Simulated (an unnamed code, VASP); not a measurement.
# SnGe in two plane-wave programs, part 2 of 3

Wanted: the spread between two codes on one cell, functional and k mesh. The cell is taken from a series of runs on this material, whose earlier steps may have relaxed, scaled, displaced or heated it; both programs get it as it stands.

VASP 6.6.1 and the unnamed code.

So far: Set-up; the unnamed code: zone-centre phonons, PBEsol, pair 1.

### 3. VASP: zone-centre phonons, PBEsol, pair 1

Level of this step: PBEsol; plane waves and PAW (Ge_d, Sn_d) (VASP).

The same cell, functional, mesh and smearing now go to VASP, with its own data sets.

Lines of VASP's logs that name or quote its potential files are left out.

INCAR

```
SYSTEM = SnGe
PREC = Accurate
ENCUT = 500
EDIFF = 1E-08
NELM = 120
ISMEAR = 0
SIGMA = 0.01
LREAL = .FALSE.
ALGO = Normal
GGA = PS
NBANDS = 20
LORBIT = 11
LWAVE = .FALSE.
LCHARG = .FALSE.
ISIF = 2
LDIPOL = .TRUE.
IDIPOL = 3
DIPOL = 0.5 0.5 0.395
LVHAR = .TRUE.
IBRION = 8
LASPH = .TRUE.
GGA_COMPAT = .FALSE.
EFERMI = MIDGAP
NELMDL = -8
KPAR = 2
```

POSCAR

```
SnGe
1.0
    4.2135525034      0.0000000000      0.0000000000
   -2.1067762517      3.6490435081      0.0000000000
    0.0000000000      0.0000000000     25.3000000000
Ge Sn
1 1
Direct
    0.3333333333      0.6666666667      0.4108620214
    0.6666666667      0.3333333333      0.3796518126
```

KPOINTS

```
Automatic mesh
0
Gamma
9 9 1
0 0 0
```

Potentials, in the order of the species: Ge_d and Sn_d (PBE family, release 64).

Launch:

```sh
$ mpirun -np 2 vasp_std
```

Numbers of over 12 decimals in the logs are rounded to 6 here.

Log:

```text
[banner, memory and clock lines left out]
running    2 mpi-ranks, on    1 nodes
 distrk:  each k-point on    1 cores,    2 groups
 distr:  one band on    1 cores,    1 groups

 POSCAR found type information on POSCAR GeSn
 POSCAR found :  2 types and       2 ions
|                                                                             |
|               ----> ADVICE to this user running VASP <----                  |
|                                                                             |
|     You enforced a specific xc type in the INCAR file but a different       |
|     [... a line on the potential file left out ...]
|     I HOPE YOU KNOW WHAT YOU ARE DOING!                                     |
|                                                                             |

 LDA part: xc-table for (Slater+PW92), standard interpolation
 POSCAR, INCAR and KPOINTS ok, starting setup
 FFT: planning ... GRIDC
 FFT: planning ... GRID_SOFT
 FFT: planning ... GRID
 WAVECAR not read
 entering main loop
       N       E                     dE             d eps       ncg     rms          rms(c)
DAV:   1     0.165424142635E+03    0.16542E+03   -0.13265E+04   576   0.121E+03
DAV:   2     0.693121079897E+01   -0.15849E+03   -0.15612E+03   620   0.259E+02
DAV:   3    -0.778130126157E+01   -0.14713E+02   -0.14661E+02   652   0.107E+02
DAV:   4    -0.825384842612E+01   -0.47255E+00   -0.47210E+00   584   0.226E+01
DAV:   5    -0.827681643618E+01   -0.22968E-01   -0.22968E-01   628   0.443E+00
DAV:   6    -0.827769317333E+01   -0.87674E-03   -0.87673E-03   720   0.693E-01
DAV:   7    -0.827773766070E+01   -0.44487E-04   -0.44487E-04   696   0.125E-01
DAV:   8    -0.827773857202E+01   -0.91132E-06   -0.91132E-06   708   0.199E-02    0.326E+00
DAV:   9    -0.807578158596E+01    0.20196E+00   -0.33385E-01   604   0.456E+00    0.183E+00
DAV:  10    -0.799751414826E+01    0.78267E-01   -0.17946E-01   648   0.361E+00    0.345E-01
DAV:  11    -0.799458979343E+01    0.29244E-02   -0.28328E-02   584   0.169E+00    0.175E-01
DAV:  12    -0.799286140229E+01    0.17284E-02   -0.29606E-03   608   0.447E-01    0.719E-02
DAV:  13    -0.799213015686E+01    0.73125E-03   -0.65808E-04   636   0.173E-01    0.426E-02
DAV:  14    -0.799196918803E+01    0.16097E-03   -0.66117E-04   540   0.111E-01    0.246E-02
[...]
DAV:  21    -0.799345623113E+01   -0.32095E-04   -0.94981E-07   460   0.269E-03    0.475E-04
DAV:  22    -0.799347403398E+01   -0.17803E-04   -0.78261E-07   448   0.351E-03    0.193E-04
DAV:  23    -0.799347613658E+01   -0.21026E-05   -0.30122E-08   544   0.155E-03    0.107E-04
DAV:  24    -0.799347788366E+01   -0.17471E-05   -0.39372E-08   436   0.671E-04    0.365E-05
DAV:  25    -0.799347821089E+01   -0.32723E-06   -0.42928E-09   508   0.359E-04    0.187E-05
DAV:  26    -0.799347828689E+01   -0.75996E-07   -0.13028E-10   460   0.190E-04    0.847E-06
DAV:  27    -0.799347831096E+01   -0.24074E-07    0.46496E-10   464   0.117E-04    0.388E-06
DAV:  28    -0.799347831713E+01   -0.61664E-08    0.67668E-10   404   0.702E-05
   1 F= -.79934783E+01 E0= -.79934783E+01  d E =-.353233E-52
 Linear response reoptimize wavefunctions to high precision
DAV:   1    -0.799347831830E+01   -0.11732E-08    0.72357E-10   444   0.507E-05
DAV:   2    -0.799347831831E+01   -0.90949E-11    0.75199E-10   388   0.301E-05
 Linear response DOF=           4
 Linear response progress:
  Degree of freedom:   1/  4
       N       E                     dE             d eps       ncg     rms          rms(c)
RMM:   1    -0.188110175779E+00   -0.18811E+00    0.75825E+00  2252   0.430E+01
RMM:   2    -0.195893086562E+00   -0.77829E-02   -0.16551E-02  2978   0.103E+00    0.730E-02
RMM:   3    -0.196052721706E+00   -0.15964E-03   -0.22119E-03  3272   0.377E-01    0.425E-02
RMM:   4    -0.196100332813E+00   -0.47611E-04   -0.32526E-04  3382   0.149E-01    0.847E-03
RMM:   5    -0.196136521411E+00   -0.36189E-04   -0.52540E-05  3409   0.592E-02    0.406E-03
RMM:   6    -0.196171224864E+00   -0.34703E-04   -0.80424E-06  3413   0.219E-02    0.742E-04
RMM:   7    -0.196171434616E+00   -0.20975E-06   -0.23267E-06  3389   0.980E-03    0.544E-04
RMM:   8    -0.196173411432E+00   -0.19768E-05   -0.68119E-07  3458   0.436E-03    0.163E-04
RMM:   9    -0.196172093702E+00    0.13177E-05   -0.38790E-07  3472   0.224E-03    0.158E-04
RMM:  10    -0.196173310811E+00   -0.12171E-05   -0.12574E-07  3527   0.987E-04    0.596E-05
RMM:  11    -0.196173931424E+00   -0.62061E-06   -0.54292E-08  3692   0.490E-04    0.119E-05
RMM:  12    -0.196173845389E+00    0.86035E-07   -0.24202E-07  3561   0.247E-04    0.317E-05
RMM:  13    -0.196174103863E+00   -0.25847E-06   -0.30069E-07  3405   0.144E-04    0.236E-06
RMM:  14    -0.196173999843E+00    0.10402E-06   -0.39450E-07  3521   0.803E-05    0.178E-05
RMM:  15    -0.196174089765E+00   -0.89922E-07   -0.37037E-07  3398   0.505E-05    0.682E-06
RMM:  16    -0.196174139287E+00   -0.49522E-07   -0.24089E-07  3474   0.322E-05    0.104E-06
RMM:  17    -0.196174130494E+00    0.87931E-08   -0.14364E-07  3483   0.198E-05    0.263E-06
RMM:  18    -0.196174134392E+00   -0.38979E-08   -0.90182E-08  3368   0.137E-05    0.207E-06
 first order change of Fermi-energy  -0.12815E+01
 force on displaced ion       1 direction 1 : -10.191  -0.055  -0.000
 Linear response progress:
  Degree of freedom:   2/  4
[...]
RMM:   5    -0.198369149262E+00   -0.12303E-03   -0.47436E-04   976   0.183E-01    0.246E-02
RMM:   6    -0.198607511343E+00   -0.23836E-03   -0.81073E-05   931   0.749E-02    0.874E-03
RMM:   7    -0.198733050347E+00   -0.12554E-03   -0.20489E-05   951   0.309E-02    0.664E-03
RMM:   8    -0.198864961966E+00   -0.13191E-03   -0.18739E-05   977   0.164E-02    0.251E-03
RMM:   9    -0.198886558608E+00   -0.21597E-04   -0.71967E-06   913   0.779E-03    0.150E-03
RMM:  10    -0.198891779299E+00   -0.52207E-05   -0.69769E-06   870   0.661E-03    0.953E-04
RMM:  11    -0.198887999703E+00    0.37796E-05   -0.27710E-06   946   0.333E-03    0.443E-04
RMM:  12    -0.198882700981E+00    0.52987E-05   -0.13546E-06   881   0.272E-03    0.235E-04
RMM:  13    -0.198879205742E+00    0.34952E-05   -0.49625E-07   920   0.153E-03    0.121E-04
RMM:  14    -0.198877136896E+00    0.20688E-05   -0.16703E-08   946   0.710E-04    0.621E-05
RMM:  15    -0.198876387747E+00    0.74915E-06   -0.19133E-08   929   0.463E-04    0.326E-05
RMM:  16    -0.198875950417E+00    0.43733E-06   -0.24795E-09   987   0.289E-04    0.225E-05
RMM:  17    -0.198876201637E+00   -0.25122E-06   -0.57119E-09   920   0.142E-04    0.972E-06
RMM:  18    -0.198876668087E+00   -0.46645E-06    0.16843E-09  1030   0.102E-04    0.124E-05
RMM:  19    -0.198877100625E+00   -0.43254E-06   -0.67477E-11   970   0.590E-05    0.466E-06
RMM:  20    -0.198877366496E+00   -0.26587E-06    0.73502E-10   947   0.502E-05    0.229E-06
RMM:  21    -0.198877496623E+00   -0.13013E-06   -0.58657E-10  1011   0.311E-05    0.110E-06
RMM:  22    -0.198877528794E+00   -0.32171E-07   -0.25624E-09  1019   0.170E-05    0.739E-07
RMM:  23    -0.198877535851E+00   -0.70567E-08   -0.77050E-10   921   0.128E-05    0.318E-07
 first order change of Fermi-energy   0.68943E+00
 force on displaced ion       1 direction 3 :   0.000   0.000  -0.803
 Linear response progress:
  Degree of freedom:   3/  4
       N       E                     dE             d eps       ncg     rms          rms(c)
RMM:   1    -0.213710966997E+00   -0.21371E+00    0.47152E-01  1917   0.904E+00
RMM:   2    -0.218842065945E+00   -0.51311E-02   -0.24868E-02  2837   0.150E+00    0.114E-01
RMM:   3    -0.219351795269E+00   -0.50973E-03   -0.56842E-03  3357   0.695E-01    0.406E-02
RMM:   4    -0.219427094166E+00   -0.75299E-04   -0.12403E-03  3543   0.366E-01    0.271E-02
RMM:   5    -0.219457806951E+00   -0.30713E-04   -0.28429E-04  3170   0.165E-01    0.848E-03
RMM:   6    -0.219478736106E+00   -0.20929E-04   -0.77919E-05  3559   0.840E-02    0.371E-03
RMM:   7    -0.219487279532E+00   -0.85434E-05   -0.23737E-05  3500   0.452E-02    0.370E-03
RMM:   8    -0.219501010687E+00   -0.13731E-04   -0.66819E-06  3388   0.240E-02    0.913E-04
RMM:   9    -0.219501911001E+00   -0.90031E-06   -0.24255E-06  3582   0.115E-02    0.113E-03
RMM:  10    -0.219503020983E+00   -0.11100E-05   -0.14009E-06  3617   0.605E-03    0.109E-03
RMM:  11    -0.219504950709E+00   -0.19297E-05   -0.73271E-07  3520   0.317E-03    0.693E-04
RMM:  12    -0.219508523527E+00   -0.35728E-05   -0.40926E-07  3443   0.163E-03    0.283E-04
RMM:  13    -0.219508263311E+00    0.26022E-06   -0.34223E-07  3508   0.888E-04    0.174E-04
RMM:  14    -0.219508113022E+00    0.15029E-06   -0.21895E-07  3587   0.480E-04    0.117E-04
RMM:  15    -0.219508125105E+00   -0.12083E-07   -0.11820E-07  3639   0.240E-04    0.121E-04
RMM:  16    -0.219508099745E+00    0.25360E-07   -0.92333E-08  3445   0.142E-04    0.580E-05
RMM:  17    -0.219508014287E+00    0.85458E-07   -0.97739E-08  3624   0.782E-05    0.165E-05
RMM:  18    -0.219508046119E+00   -0.31832E-07   -0.48647E-08  3423   0.420E-05    0.227E-05
RMM:  19    -0.219508010382E+00    0.35737E-07   -0.26626E-08  3437   0.250E-05    0.121E-05
RMM:  20    -0.219507975216E+00    0.35166E-07   -0.17206E-08  3498   0.181E-05    0.219E-06
RMM:  21    -0.219507975436E+00   -0.21968E-09   -0.14094E-08  3286   0.136E-05    0.194E-06
 first order change of Fermi-energy   0.12812E+01
 force on displaced ion       2 direction 1 : -10.193  -0.051   0.000
 Linear response progress:
  Degree of freedom:   4/  4
       N       E                     dE             d eps       ncg     rms          rms(c)
RMM:   1    -0.226894310431E+00   -0.22689E+00    0.96539E-01   572   0.113E+01
RMM:   2    -0.233452461570E+00   -0.65582E-02   -0.41939E-02   891   0.193E+00    0.247E-01
RMM:   3    -0.225142643725E+00    0.83098E-02   -0.14149E-02   863   0.928E-01    0.593E-02
RMM:   4    -0.224965811561E+00    0.17683E-03   -0.21558E-03   892   0.494E-01    0.457E-02
RMM:   5    -0.225203839027E+00   -0.23803E-03   -0.56663E-04   966   0.217E-01    0.202E-02
RMM:   6    -0.225494390536E+00   -0.29055E-03   -0.10447E-04   942   0.988E-02    0.110E-02
RMM:   7    -0.225662892098E+00   -0.16850E-03   -0.30076E-05  1003   0.471E-02    0.697E-03
RMM:   8    -0.225847735014E+00   -0.18484E-03   -0.24236E-05   888   0.275E-02    0.388E-03
RMM:   9    -0.225854310071E+00   -0.65751E-05   -0.11094E-05   900   0.140E-02    0.147E-03
RMM:  10    -0.225873580599E+00   -0.19271E-04   -0.37302E-06   866   0.905E-03    0.117E-03
RMM:  11    -0.225870724813E+00    0.28558E-05   -0.46240E-06   978   0.541E-03    0.432E-04
RMM:  12    -0.225867190326E+00    0.35345E-05   -0.91087E-07   950   0.225E-03    0.330E-04
RMM:  13    -0.225856460580E+00    0.10730E-04   -0.74513E-07   906   0.174E-03    0.160E-04
RMM:  14    -0.225855504023E+00    0.95656E-06   -0.77767E-08   983   0.756E-04    0.129E-04
RMM:  15    -0.225853914160E+00    0.15899E-05   -0.34471E-08   892   0.553E-04    0.763E-05
RMM:  16    -0.225853744203E+00    0.16996E-06   -0.21150E-09   976   0.260E-04    0.599E-05
RMM:  17    -0.225854014397E+00   -0.27019E-06    0.11490E-11   936   0.147E-04    0.187E-05
RMM:  18    -0.225854214327E+00   -0.19993E-06   -0.69236E-10   984   0.107E-04    0.226E-05
RMM:  19    -0.225854816683E+00   -0.60236E-06   -0.85505E-10   957   0.769E-05    0.156E-05
RMM:  20    -0.225855114490E+00   -0.29781E-06    0.34258E-10   935   0.484E-05    0.360E-06
RMM:  21    -0.225855521692E+00   -0.40720E-06   -0.10803E-10   966   0.486E-05    0.439E-06
RMM:  22    -0.225855586220E+00   -0.64528E-07   -0.18716E-10   884   0.254E-05    0.229E-06
RMM:  23    -0.225855592345E+00   -0.61246E-08   -0.19429E-10   955   0.176E-05    0.894E-07
 first order change of Fermi-energy  -0.13207E+01
 force on displaced ion       2 direction 3 :  -0.000   0.000  -6.448
 Linear response finished
```

Hardware: 2 MPI ranks of Intel Xeon Platinum 8488C (Sapphire Rapids), shared host.

Parts of OUTCAR (step 3):

```text
ion  position               nearest neighbor table
   1  0.333  0.667  0.411-   2 2.56   2 2.56   2 2.56
   2  0.667  0.333  0.380-   1 2.56   1 2.56   1 2.56

  LATTYP: Found a hexagonal cell.
 ALAT       =     4.2135525034
 C/A-ratio  =     6.0044344955

 Subroutine GETGRP returns: Found  6 space group operations
 (whereof  6 operations were pure point group operations)

The static configuration has the point symmetry C_3v.

 Found     12 irreducible k-points:

   k-points           NKPTS =     12   k-points in BZ     NKDIM =     12   number of bands    NBANDS=     20

   dimension x,y,z NGX =    32 NGY =   32 NGZ =  192
   dimension x,y,z NGXF=    64 NGYF=   64 NGZF=  384

   ENCUT  =  500.0 eV  36.75 Ry    6.06 a.u.   7.68  7.68 46.13*2*pi/ulx,y,z

   NELECT =      28.0000    total number of electrons

 k-points in reciprocal lattice and weights: Automatic mesh
   0.00000000  0.00000000  0.00000000       0.012
   0.11111111  0.00000000  0.00000000       0.074
   0.22222222 -0.00000000  0.00000000       0.074
   0.33333333 -0.00000000  0.00000000       0.074
   0.44444444 -0.00000000  0.00000000       0.074
   0.11111111  0.11111111  0.00000000       0.074
   0.22222222  0.11111111  0.00000000       0.148
   0.33333333  0.11111111  0.00000000       0.148
   0.44444444  0.11111111  0.00000000       0.074
   0.22222222  0.22222222  0.00000000       0.074
   0.33333333  0.22222222  0.00000000       0.148
   0.33333333  0.33333333  0.00000000       0.025

 dipolmoment           0.000000      0.000000      0.026638 electrons x Angstroem

 average (electrostatic) potential at core
       1 -81.5930       2-109.5529

  Total        1.1183876      1.1183876     -0.0266770     -0.0000000     -0.0000000      0.0000000
  in kB        4.6063290      4.6063290     -0.1098752     -0.0000000     -0.0000000      0.0000000
  external PRESSURE =       3.0342610 kB  Pullay stress =       0.0000000 kB

  energy-cutoff  :      500.00
  volume of cell :      389.00
      direct lattice vectors                 reciprocal lattice vectors
     4.213552503  0.000000000  0.000000000     0.237329427  0.137022208  0.000000000
    -2.106776252  3.649043508  0.000000000     0.000000000  0.274044417  0.000000000
     0.000000000  0.000000000 25.300000000     0.000000000  0.000000000  0.039525692

 POSITION                                       TOTAL-FORCE (eV/Angst)
 -----------------------------------------------------------------------------------
     -0.00000      2.43270     10.39481        -0.000000     -0.000000     -0.000502
      2.10678      1.21635      9.60519         0.000000      0.000000      0.000502
 -----------------------------------------------------------------------------------
    total drift:                               -0.000000      0.000001     -0.000308

 Eigenvectors and eigenvalues of the dynamical matrix
 ----------------------------------------------------

   1 f  =    7.435496 THz    46.718601 2PiTHz  248.021457 cm-1    30.750728 meV
             X         Y         Z           dx          dy          dz
     -0.000000  2.432696 10.394809    -0.787674    0.000000    0.000000
      2.106776  1.216348  9.605191     0.616093    0.000000    0.000000

   2 f  =    7.435496 THz    46.718601 2PiTHz  248.021457 cm-1    30.750728 meV
             X         Y         Z           dx          dy          dz
     -0.000000  2.432696 10.394809     0.000000    0.787674   -0.000000
      2.106776  1.216348  9.605191     0.000000   -0.616093    0.000000

   3 f  =    4.347296 THz    27.314869 2PiTHz  145.010200 cm-1    17.978965 meV
             X         Y         Z           dx          dy          dz
     -0.000000  2.432696 10.394809     0.000000   -0.000000   -0.507672
      2.106776  1.216348  9.605191     0.000000   -0.000000    0.861550

   4 f/i=    0.000377 THz     0.002370 2PiTHz    0.012582 cm-1     0.001560 meV
             X         Y         Z           dx          dy          dz
     -0.000000  2.432696 10.394809    -0.616093    0.000000    0.000000
      2.106776  1.216348  9.605191    -0.787674    0.000000    0.000000

   5 f/i=    0.000377 THz     0.002370 2PiTHz    0.012582 cm-1     0.001560 meV
             X         Y         Z           dx          dy          dz
     -0.000000  2.432696 10.394809     0.000000   -0.616093   -0.000000
      2.106776  1.216348  9.605191     0.000000   -0.787674   -0.000000

   6 f/i=    1.709172 THz    10.739043 2PiTHz   57.011835 cm-1     7.068563 meV
             X         Y         Z           dx          dy          dz
     -0.000000  2.432696 10.394809     0.000000    0.000000   -0.861550
      2.106776  1.216348  9.605191     0.000000    0.000000   -0.507672

 ELASTIC MODULI CONTR FROM IONIC RELAXATION (kBar)
 Direction    XX          YY          ZZ          XY          YZ          ZX
 --------------------------------------------------------------------------------
 XX         -37.2350     13.0618    -16.0197     -0.0000    -20.3703     -0.0000
 YY          13.0618    -37.2350    -16.0197      0.0000     20.3703      0.0000
 ZZ         -16.0197    -16.0197    -21.2325      0.0000      0.0000     -0.0000
 XY          -0.0000      0.0000      0.0000    -25.1484     -0.0000    -27.2209
 YZ         -20.3703     20.3703      0.0000     -0.0000    -16.5000     -0.0000
 ZX          -0.0000      0.0000     -0.0000    -27.2209     -0.0000    -29.4643
 --------------------------------------------------------------------------------

 vacuum level on the upper side and lower side of the slab         1.512         1.199
```

The gap is read on the k-mesh alone, so it is an upper bound where the band edges lie off the mesh. Energies printed during the response cycles are not total energies of the cell. The PAW data sets were made with PBE, which is usual practice but a small mismatch for other functionals.

### 4. Comparison

Known differences besides the potentials themselves: the unnamed code cuts the interaction across the vacuum, VASP repeats the sheet with a dipole correction (LDIPOL); the cutoff is 420 eV in the unnamed code and 500 eV in VASP; the unnamed code makes its cores anew for this functional, VASP keeps those of its PBE data sets. Total energies have different zeros and are not compared.

Compared:

```csv
quantity,unnamed code,VASP,difference
frequency 1 of the sorted lists (cm⁻¹),0.0,-57.0,+57.0
```

That frequency is where the two lists differ most. Here are all the zone-centre modes by rising frequency (cm⁻¹; imaginary ones negative). Three are rigid translations and should lie at zero:

```csv
program,modes
unnamed code,"0.0, 0.0, 0.0, 148.1, 248.5, 248.5"
VASP,"-57.0, 0.0, 0.0, 145.0, 248.0, 248.0"
```

Not compared: the zone-centre modes one by one (VASP has an acoustic mode far from zero). Where the cell holds vacuum, a pressure given here is an average over it and none of the material.

### Going back: the dipole correction in a response run

The input of VASP's phonon run in step 3 combines linear response (IBRION = 8) with the dipole correction (LDIPOL). VASP doesn't warn of that, but in this version the combination can spoil the modes that move atoms along the normal. The modes show it: a free slab can be moved in any direction at no cost, so three of them must be zero, yet only two lie within 10 cm⁻¹ of zero.

The rerun leaves the dipole correction out. Changes to INCAR:

```diff
-LDIPOL = .TRUE.
-IDIPOL = 3
-DIPOL = 0.5 0.5 0.395
-LVHAR = .TRUE.
-KPAR = 2
+KPAR = 4
```

KPAR shares the k points among the ranks. The runs side by side:

| run | LDIPOL |
| --- | --- |
| first run | on |
| rerun | off |
| finite displacements | on |

The modes in cm⁻¹, with imaginary ones negative and each column sorted, so that a row need not be the same vibration throughout:

| no. | first run | rerun | finite displacements | unnamed code, unchanged |
| --- | --- | --- | --- | --- |
| 1 | -57.0 | -0.3 | -0.1 | 0.0 |
| 2 | 0.0 | 0.0 | -0.1 | 0.0 |
| 3 | 0.0 | 0.0 | 0.0 | 0.0 |
| 4 | 145.0 | 147.9 | 147.9 | 148.1 |
| 5 | 248.0 | 248.1 | 248.0 | 248.5 |
| 6 | 248.0 | 248.1 | 248.0 | 248.5 |

Finite displacements (IBRION = 6) are an independent check, and do work with the dipole correction. Row by row, the rerun and that check differ by at most 0.2 cm⁻¹. The first run was on 2 MPI ranks of Intel Xeon Platinum 8488C (Sapphire Rapids), shared host. The new runs used another build of VASP 6.6.1, on 4 MPI ranks of AMD EPYC (Zen 3) in a virtual machine, shared host.

Row by row, the first run and the rerun differ most at no. 1 (-57.0 against -0.3 cm⁻¹). Row by row, the rerun and the unnamed code differ by at most 0.5 cm⁻¹. The new values replace the first ones. The other numbers above are still those of the first settings.

(Continued in part 3 of 3.)

[Lines on the potential files, build, host, timing and source positions are cut from VASP's logs without a mark.]

[Logs are printed without paths, hosts, clocks, repeated set-up lines and the standing remarks that a program may print on its own settings, such as how far it seeks lower states.]

[Hosts, paths, dates, database ids (printed as entryN), source tags and the programs' standing remarks are cut or masked in the printed files.]

[VASP runs that did not converge can be left out without a line of their own.]
